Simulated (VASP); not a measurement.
# Hf3SnS4 (P-3m1) in VASP: further runs

Runs on Hf3SnS4. Level: PBE. Tasks: single point, relaxation of cell and atoms.

Everything below comes from runs of VASP 6.6.1. Logs are shortened: lines on timing, memory, paths and dates and some standing lists are left out, and cuts for length are marked.

## 1. The structure

It takes space group P-3m1 (No. 164, trigonal). Conventional cell: a = 3.611 Å, b = 3.611 Å, c = 17.743 Å, α = 90.00°, β = 90.00°, γ = 120.00°. Around Hf (site symmetry -3m) lie 6 S at 2.55 Å. Hf (site symmetry 3m) has 3 S at 2.50 Å as nearest neighbours. Sn (site symmetry -3m) is surrounded by 6 Hf at 3.04 Å. Around S (site symmetry 3m) lie 3 Hf at 2.55 Å. S (site symmetry 3m) is surrounded by 3 Hf at 2.50 Å.

The cell was built by a generator and needn't be a form met in nature.

## 2. Single point, PBE

Contents of INCAR:

```
PREC = Normal ; ENCUT = 520
EDIFF = 1E-5 ; ISMEAR = 0
SIGMA = 0.15 ; LREAL = Auto
LASPH = T ; NELM = 80
ALGO = Fast ; ISIF = 2
LWAVE = F ; LCHARG = F
GGA = PE ; NBANDS = 44
KPAR = 4
```

Contents of KPOINTS:

```
regular mesh
0
Gamma
  7 7 2
```

Contents of POSCAR:

```
Hf3SnS4
1.0
    3.6105610000      0.0000000000      0.0000000000
   -1.8052810000      3.1268380000      0.0000000000
    0.0000000000      0.0000000000     17.7426700000
Hf Sn S
3 1 4
Direct
    0.0000000000      0.0000000000      0.0000000000
    0.6666670000      0.3333330000      0.6249570000
    0.3333330000      0.6666670000      0.3750430000
    0.0000000000      0.0000000000      0.5000000000
    0.6666670000      0.3333330000      0.9176350000
    0.3333330000      0.6666670000      0.0823650000
    0.3333330000      0.6666670000      0.7025830000
    0.6666670000      0.3333330000      0.2974170000
```

Potentials or basis: VASP PAW PBE potentials, release 64 (Hf_pv, Sn_d, S).

Started as:

```bash
$ cat potpaw_PBE.64/Hf_pv/POTCAR potpaw_PBE.64/Sn_d/POTCAR potpaw_PBE.64/S/POTCAR > POTCAR
$ mpirun -np 4 vasp_std > vasp.out
```

OUTCAR:

```text
PREC = Normal
   ENCUT = 520
   EDIFF = 1E-5
   ISMEAR = 0
   LREAL = Auto
   LASPH = T
   NELM = 80
   ISIF = 2
   GGA = PE

 ion  position               nearest neighbor table
   1  0.000  0.000  0.000-   5 2.55   6 2.55   5 2.55   6 2.55   5 2.55   6 2.55
   2  0.667  0.333  0.625-   7 2.50   7 2.50   7 2.50   4 3.04   4 3.04   4 3.04
   3  0.333  0.667  0.375-   8 2.50   8 2.50   8 2.50   4 3.04   4 3.04   4 3.04
   4  0.000  0.000  0.500-   2 3.04   3 3.04   2 3.04   3 3.04   2 3.04   3 3.04
   5  0.667  0.333  0.918-   1 2.55   1 2.55   1 2.55
   6  0.333  0.667  0.082-   1 2.55   1 2.55   1 2.55
   7  0.333  0.667  0.703-   2 2.50   2 2.50   2 2.50
   8  0.667  0.333  0.297-   3 2.50   3 2.50   3 2.50

  LATTYP: Found a hexagonal cell.
 ALAT       =     3.6105610000
 C/A-ratio  =     4.9141033762

  Lattice vectors:

 A1 = (   3.6105610000,   0.0000000000,   0.0000000000)
 A2 = (  -1.8052810000,   3.1268380000,   0.0000000000)
 A3 = (   0.0000000000,   0.0000000000,  17.7426700000)

Analysis of symmetry for initial positions (statically):
=====================================================================
 Subroutine PRICEL returns:
 Original cell was already a primitive cell.

 Routine SETGRP: Setting up the symmetry group for a
 hexagonal supercell.

 Subroutine GETGRP returns: Found 12 space group operations
 (whereof 12 operations were pure point group operations)
 out of a pool of 24 trial point group operations.

The static configuration has the point symmetry D_3d.

Analysis of symmetry for dynamics (positions and initial velocities):
=====================================================================
 Subroutine PRICEL returns:
 Original cell was already a primitive cell.

 Routine SETGRP: Setting up the symmetry group for a
 hexagonal supercell.

 Subroutine GETGRP returns: Found 12 space group operations
 (whereof 12 operations were pure point group operations)
 out of a pool of 24 trial point group operations.

The dynamic configuration has the point symmetry D_3d.

 Subroutine INISYM returns: Found 12 space group operations
 (whereof 12 operations are pure point group operations),
 and found     1 'primitive' translations

----------------------------------------------------------------------------------------

                                     Primitive cell

  volume of cell :     200.3083
[... 97 lines left out ...]
   NFREE  =      0    steps in history (QN), initial steepest desc. (CG)
   ISIF   =      2    stress and relaxation
   ISYM   =      2    0-nonsym 1-usesym 2-fastsym
   POTIM  = 0.5000    time-step for ionic-motion
   TEBEG  =    0.0;   TEEND  =   0.0 temperature during run
   PSTRESS=    0.0 pullay stress
   NELECT =      68.0000    total number of electrons
   NUPDOWN=      -1.0000    fix difference up-down
   EMIN   =  10.00;   EMAX   =-10.00  energy-range for DOS
   EFERMI =   0.00;   METHOD = LEGACY
   ISMEAR =     0;   SIGMA  =   0.15  broadening in eV -4-tet -1-fermi 0-gaus
   EFERMI_NEDOS =   21; number of points for ismear=-14 and -15
   IALGO  =     68    algorithm
   IMIX   =      4    mixing-type and parameters
     AMIX     =   0.40;   BMIX     =  1.00
     AMIX_MAG =   1.60;   BMIX_MAG =  1.00
  volume/ion in A,a.u.               =      25.04       168.97
  Fermi-wavevector in a.u.,A,eV,Ry     =   1.142032  2.158127 17.745210  1.304236
  Thomas-Fermi vector in A             =   2.278730
   LORBIT       =      0    0 simple, 1 ext, 2 COOP (PROOUT), +10 PAW based schemes
   GGA     = PE    functional components
   LHFCALC =     F    Hartree Fock is set to
   AEXX    =    0.0000 exact exchange contribution
   IVDW    =     0    specifies the selected vdW correction
   LEPSILON=     F    determine dielectric tensor
   LRPA    =     F    only Hartree local field effects (RPA)
 non-spin polarized calculation
 RMM-DIIS sequential band-by-band and
 Gauss-broadening in eV      SIGMA  =   0.15
  energy-cutoff  :      520.00
  volume of cell :      200.31
 maximum number of plane-waves:      5422
   NGX = 13   NGY = 13   NGZ = 65

 number of electron      68.0000023 magnetization

 Free energy of the ion-electron system (eV)
  ---------------------------------------------------
  ext. energy  EPLUGINS =         0.00000000
  ---------------------------------------------------
  free energy    TOTEN  =       -59.75136282 eV

  energy without entropy =      -59.69654555  energy(sigma->0) =      -59.72395419

 E-fermi :   4.2900     XC(G=0):  -9.3337

 val. band max:        4.2055755697   @ k =   0.4286  -0.0000   0.5000
 cond. band min:       4.3054875183   @ k =   0.2857  -0.0000   0.0000
 fundamental gap:      0.0999119486
 Fermi energy:         4.2899584121

 k-point     1 :       0.0000    0.0000    0.0000
  band No.  band energies     occupation
      1     -27.4426      2.00000
      2     -27.3824      2.00000
      3     -27.3764      2.00000
      4     -27.3351      2.00000
      5     -27.3351      2.00000
      6     -27.2721      2.00000
[... 741 lines left out ...]
     43       7.1991      0.00000
     44       8.3313      0.00000

------------------------ aborting loop because EDIFF is reached ----------------------------------------

  FORCE on cell =-STRESS in cart. coord.  units (eV):
  Direction    XX          YY          ZZ          XY          YZ          ZX
  --------------------------------------------------------------------------------------
  -------------------------------------------------------------------------------------
  Total        0.1540212      0.1540212     -0.0180450     -0.0000000      0.0000000     -0.0000000
  in kB        1.2319469      1.2319473     -0.1443340     -0.0000002      0.0000000     -0.0000000
  external PRESSURE =       0.7731867 kB  Pullay stress =       0.0000000 kB

 VOLUME and BASIS-vectors are now :
 -----------------------------------------------------------------------------
  energy-cutoff  :      520.00
  volume of cell :      200.31
      direct lattice vectors                 reciprocal lattice vectors
     3.610561000  0.000000000  0.000000000     0.276965269  0.159905994  0.000000000
    -1.805281000  3.126838000  0.000000000     0.000000000  0.319811899  0.000000000
     0.000000000  0.000000000 17.742670000     0.000000000  0.000000000  0.056361303

 POSITION                                       TOTAL-FORCE (eV/Angst)
 -----------------------------------------------------------------------------------
      0.00000      0.00000      0.00000        -0.000000      0.000000      0.000000
      1.80528      1.04228     11.08841        -0.000000      0.000000      0.032495
     -0.00000      2.08456      6.65426         0.000000      0.000000     -0.032495
      0.00000      0.00000      8.87134        -0.000000      0.000000      0.000000
      1.80528      1.04228     16.28129        -0.000000      0.000000     -0.013711
     -0.00000      2.08456      1.46138         0.000000     -0.000000      0.013711
     -0.00000      2.08456     12.46570        -0.000000      0.000000     -0.021026
      1.80528      1.04228      5.27697         0.000000     -0.000000      0.021026
 -----------------------------------------------------------------------------------
    total drift:                                0.000000     -0.000000      0.000000

  FREE ENERGIE OF THE ION-ELECTRON SYSTEM (eV)
  ---------------------------------------------------
  free  energy   TOTEN  =       -59.7513628241 eV

  energy  without entropy=      -59.6965455465  energy(sigma->0) =      -59.72395419
```

OSZICAR:

```text
N       E                     dE             d eps       ncg     rms          rms(c)
DAV:   1     0.551291328951E+03    0.55129E+03   -0.32620E+04  1416   0.158E+03
DAV:   2     0.183712786420E+02   -0.53292E+03   -0.51014E+03  1532   0.418E+02
DAV:   3    -0.592231168996E+02   -0.77594E+02   -0.74155E+02  1696   0.130E+02
DAV:   4    -0.636078985925E+02   -0.43848E+01   -0.43206E+01  1784   0.322E+01
[... 14 lines left out ...]
RMM:  19    -0.597514370721E+02    0.13953E-04   -0.66006E-05  1631   0.275E-02    0.168E-01
RMM:  20    -0.597514181100E+02    0.18962E-04   -0.52932E-04  1833   0.425E-02    0.869E-02
RMM:  21    -0.597513912030E+02    0.26907E-04   -0.28866E-05  1181   0.175E-02    0.367E-02
RMM:  22    -0.597513681869E+02    0.23016E-04   -0.34742E-05  1244   0.136E-02    0.240E-02
RMM:  23    -0.597513628241E+02    0.53628E-05   -0.74052E-06   849   0.898E-03
   1 F= -.59751363E+02 E0= -.59723954E+02  d E =-.548173E-01
```

stdout:

```text
POSCAR found type information on POSCAR HfSnS
 POSCAR found :  3 types and       8 ions
 scaLAPACK will be used
 -----------------------------------------------------------------------------
|                                                                             |
|                                                                             |
|     You have a (more or less) 'small supercell' and for smaller cells       |
|     it is recommended to use the reciprocal-space projection scheme!        |
|     The real-space optimization is not efficient for small cells and it     |
|     is also less accurate ...                                               |
|     Therefore, set LREAL=.FALSE. in the INCAR file.                         |
|                                                                             |
 -----------------------------------------------------------------------------

 LDA part: xc-table for (Slater+PW92), standard interpolation
 POSCAR, INCAR and KPOINTS ok, starting setup
 FFT: planning ... GRIDC
 FFT: planning ... GRID_SOFT
 FFT: planning ... GRID
 WAVECAR not read
 entering main loop
```

Run time: 20 s. Hardware: 4 MPI ranks of Intel Xeon 6975P-C (Granite Rapids), shared host; peak memory 0.24 GiB.

What came out:

```
Free energy            : -59.7514 eV
Pressure               : 0.1 GPa
Largest force          : 0.032 eV/Å
Band gap on the k mesh : none (metal or under the smearing width)
```

Forces on the atoms (eV/Å):
```
Hf   0.000  0.000  0.000
Hf   0.000  0.000  0.032
Hf   0.000  0.000 -0.032
Sn   0.000  0.000  0.000
S    0.000  0.000 -0.014
S    0.000  0.000  0.014
S    0.000  0.000 -0.021
S    0.000  0.000  0.021
```

Stress tensor (GPa, compression positive):
```
 0.12  0.00  0.00
 0.00  0.12  0.00
 0.00  0.00 -0.01
```

Caveat: this functional lacks dispersion, which binds the layers, so the pressure and a relaxed spacing across them are unreliable. Spin-orbit coupling is left out, which matters for the levels of Hf.

(Part 1 of 2 ends here.)

The «fundamental gap» in VASP's log is the distance between the sampled levels on either side of the Fermi energy, which even a metal has on a finite mesh.

Checking the settings:

The output of one of the VASP runs behind these results (Hf3SnS4, PBE, 7×7×2 mesh) holds a warning:

```
You have a (more or less) 'small supercell' and for smaller cells
it is recommended to use the reciprocal-space projection scheme!
The real-space optimization is not efficient for small cells and it
is also less accurate ...
Therefore, set LREAL=.FALSE. in the INCAR file.
```

LREAL = Auto evaluates the projectors on a real-space grid. That approximation is meant to save time in large cells, and LREAL = .FALSE. avoids its error.

The run was repeated with this line in the INCAR, all else as before:

```
LREAL = .FALSE.
```

The warning no longer appears.

|  | first run | second run |
| --- | --- | --- |
| energy per atom, σ → 0 (eV) | -7.4655 | -7.4646 |
| pressure (GPa) | 0.08 | 0.06 |
| largest force on an atom (eV/Å) | 0.032 | 0.033 |

Here the changes are small in absolute terms, which could only be known by checking.

Both runs used VASP 6.6.1, the later one in a build with local bug fixes. The second took 115 s on one core of an Intel Xeon Platinum 8375C, on a shared host.
